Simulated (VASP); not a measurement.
# GeB4P (P4/mmm) in VASP: a series of runs

The runs below take GeB4P through relaxation of cell and atoms, single point, with PBE.

Everything below comes from runs of VASP 6.6.1. Logs are shortened: lines on timing, memory, paths and dates and some standing lists are left out, and cuts for length are marked.

## (1) The cell of the first run

Symmetry: P4/mmm, No. 123, tetragonal system. The conventional cell has a = 2.949 Å, b = 2.949 Å, c = 6.549 Å, α = 90.00°, β = 90.00°, γ = 90.00°. Within 3.1 Å of Ge (site symmetry 4/mmm) lie 8 B at 2.33 Å and 4 Ge at 2.95 Å. B (site symmetry 2mm) has 4 B at 2.09 Å and 2 P at 2.09 Å and 2 Ge at 2.33 Å within 2.8 Å. Within 2.8 Å of P (site symmetry 4/mmm) lie 8 B at 2.09 Å.

The cell was generated, and may not be a known phase.

## (2) Relaxation of cell and atoms, PBE

The input, INCAR:

```
SYSTEM = GeB4P
  PREC = Accurate
  ENCUT = 600
  EDIFF = 1E-7
  ISMEAR = 0
  SIGMA = 0.1
  LREAL = .FALSE.
  LASPH = .TRUE.
  NELM = 80
  ALGO = Normal
  ISIF = 3
  LWAVE = .FALSE.
  LCHARG = .FALSE.
  GGA = PE
  IBRION = 2
  NSW = 90
  EDIFFG = -0.04
```

The input, KPOINTS:

```
regular mesh
0
G
  6 6 4
  0 0 0
```

The input, POSCAR:

```
GeB4P
1.0
    2.9489572973      0.0000000000      0.0000000000
    0.0000000000      2.9489572973      0.0000000000
    0.0000000000      0.0000000000      6.5493224205
Ge B P
1 4 1
Direct
    0.0000000000      0.0000000000      0.0000000000
    0.5000000000      0.0000000000      0.7253296297
    0.0000000000      0.5000000000      0.2746703703
    0.5000000000      0.0000000000      0.2746703703
    0.0000000000      0.5000000000      0.7253296297
    0.5000000000      0.5000000000      0.5000000000
```

Potentials or basis: VASP PAW PBE potentials, release 64 (Ge_d, B, P).

Run with:

```sh
$ cat potpaw_PBE.64/Ge_d/POTCAR potpaw_PBE.64/B/POTCAR potpaw_PBE.64/P/POTCAR > POTCAR
$ mpirun -np 1 vasp_std > vasp.out
```

OUTCAR:

```text
SYSTEM = GeB4P
   PREC = Accurate
   ENCUT = 600
   EDIFF = 1E-7
   ISMEAR = 0
   LREAL = .FALSE.
   LASPH = .TRUE.
   NELM = 80
   ISIF = 3
   GGA = PE
   IBRION = 2
   NSW = 90
   EDIFFG = -0.04

 ion  position               nearest neighbor table
   1  0.000  0.000  0.000-   2 2.33   3 2.33   4 2.33   5 2.33   3 2.33   5 2.33   2 2.33   4 2.33

   2  0.500  0.000  0.725-   5 2.09   5 2.09   5 2.09   5 2.09   6 2.09   6 2.09   1 2.33   1 2.33

   3  0.000  0.500  0.275-   4 2.09   4 2.09   4 2.09   4 2.09   6 2.09   6 2.09   1 2.33   1 2.33

   4  0.500  0.000  0.275-   3 2.09   3 2.09   3 2.09   3 2.09   6 2.09   6 2.09   1 2.33   1 2.33

   5  0.000  0.500  0.725-   2 2.09   2 2.09   2 2.09   2 2.09   6 2.09   6 2.09   1 2.33   1 2.33

   6  0.500  0.500  0.500-   2 2.09   3 2.09   4 2.09   5 2.09   2 2.09   4 2.09   3 2.09   5 2.09

  LATTYP: Found a simple tetragonal cell.
 ALAT       =     2.9489572973
 C/A-ratio  =     2.2208942891

  Lattice vectors:

 A1 = (   2.9489572973,   0.0000000000,   0.0000000000)
 A2 = (   0.0000000000,   2.9489572973,   0.0000000000)
 A3 = (   0.0000000000,   0.0000000000,   6.5493224205)

Analysis of symmetry for initial positions (statically):
=====================================================================
 Subroutine PRICEL returns:
 Original cell was already a primitive cell.

 Routine SETGRP: Setting up the symmetry group for a
 simple tetragonal supercell.

 Subroutine GETGRP returns: Found 16 space group operations
 (whereof 16 operations were pure point group operations)
 out of a pool of 16 trial point group operations.

The static configuration has the point symmetry D_4h.

Analysis of symmetry for dynamics (positions and initial velocities):
=====================================================================
 Subroutine PRICEL returns:
 Original cell was already a primitive cell.

 Routine SETGRP: Setting up the symmetry group for a
 simple tetragonal supercell.

 Subroutine GETGRP returns: Found 16 space group operations
 (whereof 16 operations were pure point group operations)
 out of a pool of 16 trial point group operations.

The dynamic configuration has the point symmetry D_4h.

 Subroutine INISYM returns: Found 16 space group operations
 (whereof 16 operations are pure point group operations),
 and found     1 'primitive' translations

----------------------------------------------------------------------------------------

                                     Primitive cell

  volume of cell :      56.9552

  direct lattice vectors                    reciprocal lattice vectors
     2.948957297  0.000000000  0.000000000     0.339102910  0.000000000  0.000000000
     0.000000000  2.948957297  0.000000000     0.000000000  0.339102910  0.000000000
     0.000000000  0.000000000  6.549322421     0.000000000  0.000000000  0.152687551

  length of vectors
     2.948957297  2.948957297  6.549322421     0.339102910  0.339102910  0.152687551

  position of ions in fractional coordinates (direct lattice)
     0.000000000  0.000000000  0.000000000
     0.500000000  0.000000000  0.725329630
     0.000000000  0.500000000  0.274670370
     0.500000000  0.000000000  0.274670370
     0.000000000  0.500000000  0.725329630
     0.500000000  0.500000000  0.500000000

  ion indices of the primitive-cell ions
   primitive index   ion index
                 1           1
                 2           2
                 3           3
                 4           4
                 5           5
                 6           6

----------------------------------------------------------------------------------------

 KPOINTS: regular mesh

Automatic generation of k-mesh.
 Grid dimensions read from file:
 generate k-points for:    6    6    4

 Generating k-lattice:

  Cartesian coordinates                     Fractional coordinates (reciprocal lattice)
     0.056517152  0.000000000  0.000000000     0.166666667  0.000000000  0.000000000
     0.000000000  0.056517152  0.000000000     0.000000000  0.166666667  0.000000000
     0.000000000  0.000000000  0.038171888     0.000000000  0.000000000  0.250000000

  Length of vectors
     0.056517152  0.056517152  0.038171888

  Shift w.r.t. Gamma in fractional coordinates (k-lattice)
     0.000000000  0.000000000  0.000000000

 Subroutine IBZKPT returns following result:
 ===========================================

 Found     30 irreducible k-points:

 Following reciprocal coordinates:
            Coordinates               Weight
  0.000000  0.000000  0.000000      1.000000
  0.166667  0.000000  0.000000      4.000000
  0.333333  0.000000  0.000000      4.000000
  0.500000  0.000000  0.000000      2.000000
  0.166667  0.166667  0.000000      4.000000
  0.333333  0.166667  0.000000      8.000000
[... 16 lines left out ...]
  0.333333  0.000000  0.500000      4.000000
  0.500000  0.000000  0.500000      2.000000
 [... further k-points ...]
   k-points           NKPTS =     30   k-points in BZ     NKDIM =     30   number of bands    NBANDS=     19
   number of dos      NEDOS =    301   number of ions     NIONS =      6
   total plane-waves  NPLWV =  31104
   dimension x,y,z NGX =    24 NGY =   24 NGZ =   54
   dimension x,y,z NGXF=    48 NGYF=   48 NGZF=  108
   ions per type =               1   4   1
   NGX,Y,Z   is equivalent  to a cutoff of  13.53, 13.53, 13.71 a.u.
   NGXF,Y,Z  is equivalent  to a cutoff of  27.06, 27.06, 27.41 a.u.
 SYSTEM =  GeB4P
   PREC   = accura    normal or accurate (medium, high low for compatibility)
   ISTART =      0    job   : 0-new  1-cont  2-samecut
   ICHARG =      2    charge: 1-file 2-atom 10-const
   ISPIN  =      1    spin polarized calculation?
   LNONCOLLINEAR =      F non collinear calculations
   LSORBIT =      F    spin-orbit coupling
   LASPH  =      T    aspherical Exc in radial PAW
   ENCUT  =  600.0 eV  44.10 Ry    6.64 a.u.   5.89  5.89 13.08*2*pi/ulx,y,z
   NELM   =     80;   NELMIN=  2; NELMDL= -5     # of ELM steps
   EDIFF  = 0.1E-06   stopping-criterion for ELM
   LREAL  =      F    real-space projection
   EDIFFG = -.4E-01   stopping-criterion for IOM
   NSW    =     90    number of steps for IOM
   IBRION =      2    ionic relax: 0-MD 1-quasi-New 2-CG
   NFREE  =      1    steps in history (QN), initial steepest desc. (CG)
   ISIF   =      3    stress and relaxation
   ISYM   =      2    0-nonsym 1-usesym 2-fastsym
   POTIM  = 0.5000    time-step for ionic-motion
   TEBEG  =    0.0;   TEEND  =   0.0 temperature during run
   PSTRESS=    0.0 pullay stress
   NELECT =      31.0000    total number of electrons
   NUPDOWN=      -1.0000    fix difference up-down
   EMIN   =  10.00;   EMAX   =-10.00  energy-range for DOS
   EFERMI =   0.00;   METHOD = LEGACY
   ISMEAR =     0;   SIGMA  =   0.10  broadening in eV -4-tet -1-fermi 0-gaus
   EFERMI_NEDOS =   21; number of points for ismear=-14 and -15
   IALGO  =     38    algorithm
   IMIX   =      4    mixing-type and parameters
     AMIX     =   0.40;   BMIX     =  1.00
     AMIX_MAG =   1.60;   BMIX_MAG =  1.00
  volume/ion in A,a.u.               =       9.49        64.06
  Fermi-wavevector in a.u.,A,eV,Ry     =   1.336650  2.525902 24.308611  1.786633
  Thomas-Fermi vector in A             =   2.465260
   LORBIT       =      0    0 simple, 1 ext, 2 COOP (PROOUT), +10 PAW based schemes
   GGA     = PE    functional components
   LHFCALC =     F    Hartree Fock is set to
   AEXX    =    0.0000 exact exchange contribution
   IVDW    =     0    specifies the selected vdW correction
   LEPSILON=     F    determine dielectric tensor
   LRPA    =     F    only Hartree local field effects (RPA)
 conjugate gradient relaxation of ions
 non-spin polarized calculation
 Gauss-broadening in eV      SIGMA  =   0.10
  energy-cutoff  :      600.00
  volume of cell :       56.96
 maximum number of plane-waves:      1940
 NGX is ok and might be reduce to    24

--------------------------------------- Ionic step        1  -------------------------------------------

 number of electron      31.0000012 magnetization

 Free energy of the ion-electron system (eV)
  ---------------------------------------------------
  ext. energy  EPLUGINS =         0.00000000
  ---------------------------------------------------
  free energy    TOTEN  =       -30.45635445 eV

  energy without entropy =      -30.44741203  energy(sigma->0) =      -30.45188324

------------------------ aborting loop because EDIFF is reached ----------------------------------------

  FORCE on cell =-STRESS in cart. coord.  units (eV):
  Direction    XX          YY          ZZ          XY          YZ          ZX
  --------------------------------------------------------------------------------------
  -------------------------------------------------------------------------------------
  Total        0.1346733      0.1346733      1.5037047      0.0000000      0.0000000      0.0000000
  in kB        3.7884256      3.7884256     42.2999459      0.0000000      0.0000000      0.0000000
  external PRESSURE =      16.6255990 kB  Pullay stress =       0.0000000 kB
[... 101 lines left out ...]
  FREE ENERGIE OF THE ION-ELECTRON SYSTEM (eV)
  ---------------------------------------------------
  free  energy   TOTEN  =       -30.4694449698 eV

  energy  without entropy=      -30.4599440790  energy(sigma->0) =      -30.46469452

[... ionic steps 4 to 9 ...]

--------------------------------------- Ionic step       10  -------------------------------------------

 number of electron      31.0000003 magnetization

------------------------ aborting loop because EDIFF is reached ----------------------------------------

  FORCE on cell =-STRESS in cart. coord.  units (eV):
  Direction    XX          YY          ZZ          XY          YZ          ZX
  --------------------------------------------------------------------------------------
  -------------------------------------------------------------------------------------
  Total        0.1208227      0.1208227      0.1093847      0.0000000      0.0000000     -0.0000000
  in kB        3.3695182      3.3695182      3.0505346      0.0000000      0.0000000     -0.0000000
  external PRESSURE =       3.2631903 kB  Pullay stress =       0.0000000 kB
[... 65 lines left out ...]
  energy  without entropy=      -30.4852821231  energy(sigma->0) =      -30.48913251

--------------------------------------- Ionic step       12  -------------------------------------------

 number of electron      31.0000002 magnetization

 Free energy of the ion-electron system (eV)
  ---------------------------------------------------
  ext. energy  EPLUGINS =         0.00000000
  ---------------------------------------------------
  free energy    TOTEN  =       -30.49433601 eV

  energy without entropy =      -30.48582541  energy(sigma->0) =      -30.49008071

 E-fermi :   8.4569     XC(G=0): -11.9722

 val. band max:        8.4404915324   @ k =   0.5000   0.1667   0.0000
 cond. band min:       8.5794819457   @ k =   0.3333   0.0000   0.0000
 fundamental gap:      0.1389904133
 Fermi energy:         8.4569282576

 k-point     1 :       0.0000    0.0000    0.0000
  band No.  band energies     occupation
      1     -16.4767      2.00000
      2     -16.4160      2.00000
      3     -16.3656      2.00000
      4     -16.3656      2.00000
      5     -16.3380      2.00000
      6      -8.4253      2.00000
[... 11 lines left out ...]
     18      11.7181      0.00000
     19      12.3372      0.00000
[... 489 lines left out ...]
      3     -16.3716      2.00000
      4     -16.3613      2.00000
      5     -16.3443      2.00000
      6      -5.7325      2.00000
[... 11 lines left out ...]
     18      12.1535      0.00000
     19      12.6726      0.00000

 [... further k-points ...]

------------------------ aborting loop because EDIFF is reached ----------------------------------------

  FORCE on cell =-STRESS in cart. coord.  units (eV):
  Direction    XX          YY          ZZ          XY          YZ          ZX
  --------------------------------------------------------------------------------------
  -------------------------------------------------------------------------------------
  Total        0.0008300      0.0008300      0.1047036      0.0000000     -0.0000000     -0.0000000
  in kB        0.0230737      0.0230737      2.9108533      0.0000000     -0.0000000     -0.0000000
  external PRESSURE =       0.9856669 kB  Pullay stress =       0.0000000 kB
[... 21 lines left out ...]
  FREE ENERGIE OF THE ION-ELECTRON SYSTEM (eV)
  ---------------------------------------------------
  free  energy   TOTEN  =       -30.4943360075 eV

  energy  without entropy=      -30.4858254118  energy(sigma->0) =      -30.49008071

 reached required accuracy - stopping structural energy minimisation
```

It took 2.3 min on 1 thread of Intel Xeon Platinum 8559C (Emerald Rapids), shared host; peak memory 0.2 GiB.

Results:

```yaml
Free_energy: -30.4943 eV
Relaxed_volume: 9.61 Å³/atom
Relaxed_cell: a = 2.921 Å, b = 2.921 Å, c = 6.753 Å, α = 90.00°, β = 90.00°, γ = 90.00°
Space_group_after_relaxing_to_0.1_Å: P4/mmm (No. 123)
Energy_gained_by_relaxing: 6.3 meV/atom
Ionic_steps: 12
Pressure_after_relaxing: 0.1 GPa
Largest_force_after_relaxing: 0.018 eV/Å
```

Forces on the atoms (eV/Å):
```
Ge   0.000  0.000  0.000
B    0.000  0.000 -0.018
B    0.000  0.000  0.018
B    0.000  0.000  0.018
B    0.000  0.000 -0.018
P    0.000  0.000  0.000
```

The path:
| step | energy change (eV) | largest force (eV/Å) | pressure (GPa) | volume (Å³) |
| --- | --- | --- | --- | --- |
| 1 | 0.0000 | 0.0383 | 1.66 | 56.96 |
| 2 | -0.0113 | 0.0890 | -0.60 | 57.77 |
| 3 | -0.0131 | 0.1182 | -1.51 | 58.14 |
| 4 | -0.0245 | 0.1210 | -1.41 | 58.10 |
| 5 | -0.0263 | 0.1247 | -1.03 | 57.95 |
| 6 | -0.0319 | 0.1040 | -1.30 | 58.01 |
| 7 | -0.0323 | 0.1045 | -1.39 | 58.04 |
| 8 | -0.0358 | 0.0686 | 0.07 | 57.52 |
| 9 | -0.0359 | 0.0624 | 0.38 | 57.43 |
| 10 | -0.0359 | 0.0638 | 0.33 | 57.45 |
| 11 | -0.0366 | 0.0520 | 0.27 | 57.50 |
| 12 | -0.0380 | 0.0181 | 0.10 | 57.63 |

Final structure:
```
Ge B P
1.0
     2.92137    0.00000    0.00000
     0.00000    2.92137    0.00000
     0.00000    0.00000    6.75272
Ge B P
1 4 1
Cartesian
  0.0000 2.9214 0.0000
  1.4607 0.0000 4.8691
  0.0000 1.4607 1.8836
  1.4607 0.0000 1.8836
  0.0000 1.4607 4.8691
  1.4607 1.4607 3.3764
```

Levels at points of the mesh, in eV from the Fermi level:
```
           k point  band 12  band 13  band 14  band 15  band 16  band 17  band 18  band 19
(0.00, 0.00, 0.00)    -2.93    -1.61    -1.61    -0.05     3.04     3.04     3.26     3.88
(0.50, 0.00, 0.00)    -1.54    -1.44    -1.04     0.16     0.54     1.60     1.76     2.94
(0.50, 0.50, 0.00)    -5.03    -5.03    -4.76    -4.76    -2.73    -1.54     0.99     0.99
(0.00, 0.00, 0.50)    -1.99    -1.99    -0.05     0.93     3.10     3.28     4.02     4.59
(0.50, 0.00, 0.50)    -5.36    -4.85    -1.03     1.69     2.14     2.17     3.70     4.22
(0.50, 0.50, 0.50)    -6.20    -6.20    -2.03    -2.03    -1.72    -1.72    -1.37    -0.86
```

Caveat: the highest band isn't always empty, so the run may have too few bands.

## (3) Single point, PBE

This run uses another cell than the first one, of 9.84 Å³/atom.

The input, INCAR:

```
SYSTEM = GeB4P
  ALGO = Normal
  EDIFF = 1E-6
  ENCUT = 520
  GGA = PE
  ISIF = 2
  ISMEAR = 0
  LASPH = .TRUE.
  LCHARG = .FALSE.
  LREAL = .FALSE.
  LWAVE = .FALSE.
  NBANDS = 24
  NELM = 80
  PREC = Accurate
  SIGMA = 0.1
```

The input, KPOINTS:

```
k-points
0
G
  14 14 6
  0 0 0
```

The input, POSCAR:

```
GeB4P
1.0
    2.8181088501      0.0000000000      0.0000000000
    0.0000000000      2.8181088501      0.0000000000
    0.0000000000      0.0000000000      7.4323269623
Ge B P
1 4 1
Direct
    0.0000000000      0.0000000000      0.0000000000
    0.5000000000      0.0000000000      0.7083449403
    0.0000000000      0.5000000000      0.2916550597
    0.5000000000      0.0000000000      0.2916550597
    0.0000000000      0.5000000000      0.7083449403
    0.5000000000      0.5000000000      0.5000000000
```

Potentials or basis: VASP PAW PBE potentials, release 64 (Ge_d, B, P).

Run with:

```sh
$ cat potpaw_PBE.64/Ge_d/POTCAR potpaw_PBE.64/B/POTCAR potpaw_PBE.64/P/POTCAR > POTCAR
$ mpirun -np 1 vasp_std > vasp.out
```

Wall time 86 s (1 thread of Intel Xeon Platinum 8559C (Emerald Rapids), shared host); peak memory 0.31 GiB.

The run converged. Its results:

```yaml
Free_energy: -30.7819 eV
Pressure: -0.2 GPa
Largest_force: 0.013 eV/Å
Band_gap_on_the_k_mesh: zero (an odd number of electrons rules out a gap without spin polarisation)
```

Forces on the atoms (eV/Å):
```
Ge   0.000  0.000  0.000
B    0.000  0.000 -0.013
B    0.000  0.000  0.013
B    0.000  0.000  0.013
B    0.000  0.000 -0.013
P    0.000  0.000  0.000
```

Stress tensor (GPa, compression positive):
```
-0.09  0.00  0.00
 0.00 -0.09  0.00
 0.00  0.00 -0.27
```

Levels at points of the mesh, in eV from the Fermi level:
```csv
k point,band 11,band 12,band 13,band 14,band 15,band 16,band 17,band 18,band 19,band 20
"(0.00, 0.00, 0.00)",-2.90,-2.90,-1.23,-1.23,0.78,4.26,4.26,4.89,5.29,5.57
"(0.50, 0.00, 0.00)",-6.83,-1.99,-1.78,-1.78,-1.25,-0.06,2.44,2.81,3.70,5.12
"(0.50, 0.50, 0.00)",-6.11,-4.40,-4.40,-3.86,-3.86,-3.13,-1.47,0.99,0.99,2.88
"(0.00, 0.00, 0.50)",-2.86,-1.93,-1.35,-1.35,0.78,0.97,4.97,5.00,5.00,5.16
"(0.50, 0.00, 0.50)",-5.58,-5.29,-5.07,-0.06,2.09,2.23,2.42,2.98,3.45,3.91
"(0.50, 0.50, 0.50)",-6.77,-5.09,-5.09,-2.37,-2.02,-2.02,-1.31,-1.31,-1.18,1.81
```

Caveat: an odd number of electrons without spin polarisation forces a metal; a magnetic or distorted state may lie lower.

(Part 1 of 2 ends here.)

Refining the calculation:

The output of some of the VASP runs behind these results holds a warning:

```
Your highest band is occupied at some k-points! Unless you are
performing a calculation for an insulator or semiconductor, without
unoccupied bands, you have included TOO FEW BANDS!! Please increase
the parameter NBANDS in file INCAR to ensure that the highest band
is unoccupied at all k-points. It is always recommended to include
a few unoccupied bands to accelerate the convergence of
molecular-dynamics runs (even for insulators or semiconductors),
since the presence of unoccupied bands improves wavefunction
prediction and helps to suppress 'band-crossings'.
```

With so few bands the highest one wasn't always empty. A run without an empty band can't tell whether further states should be occupied, and if they should, its results are off.

Each run in the table below was done again with the change shown and all else as before. The warning no longer appears. No other runs are compared here.

| run | change | quantity | first run | second run |
| --- | --- | --- | --- | --- |
| GeB4P, PBE, 14×14×6 mesh; its input isn't in this part, but step 3 starts from its relaxed cell | NBANDS default → 27 | relaxed volume per atom (Å³) | 9.84 | 9.84 |
| step 2: GeB4P, PBE, 6×6×4 mesh | NBANDS default → 27 | relaxed volume per atom (Å³) | 9.61 | 9.61 |

The values in the table hardly move, which could only be known by checking.

All runs used VASP 6.6.1, the later ones in a build with local bug fixes. The second runs took 167 s to 23 min each on one core of an Intel Xeon, on a shared host.
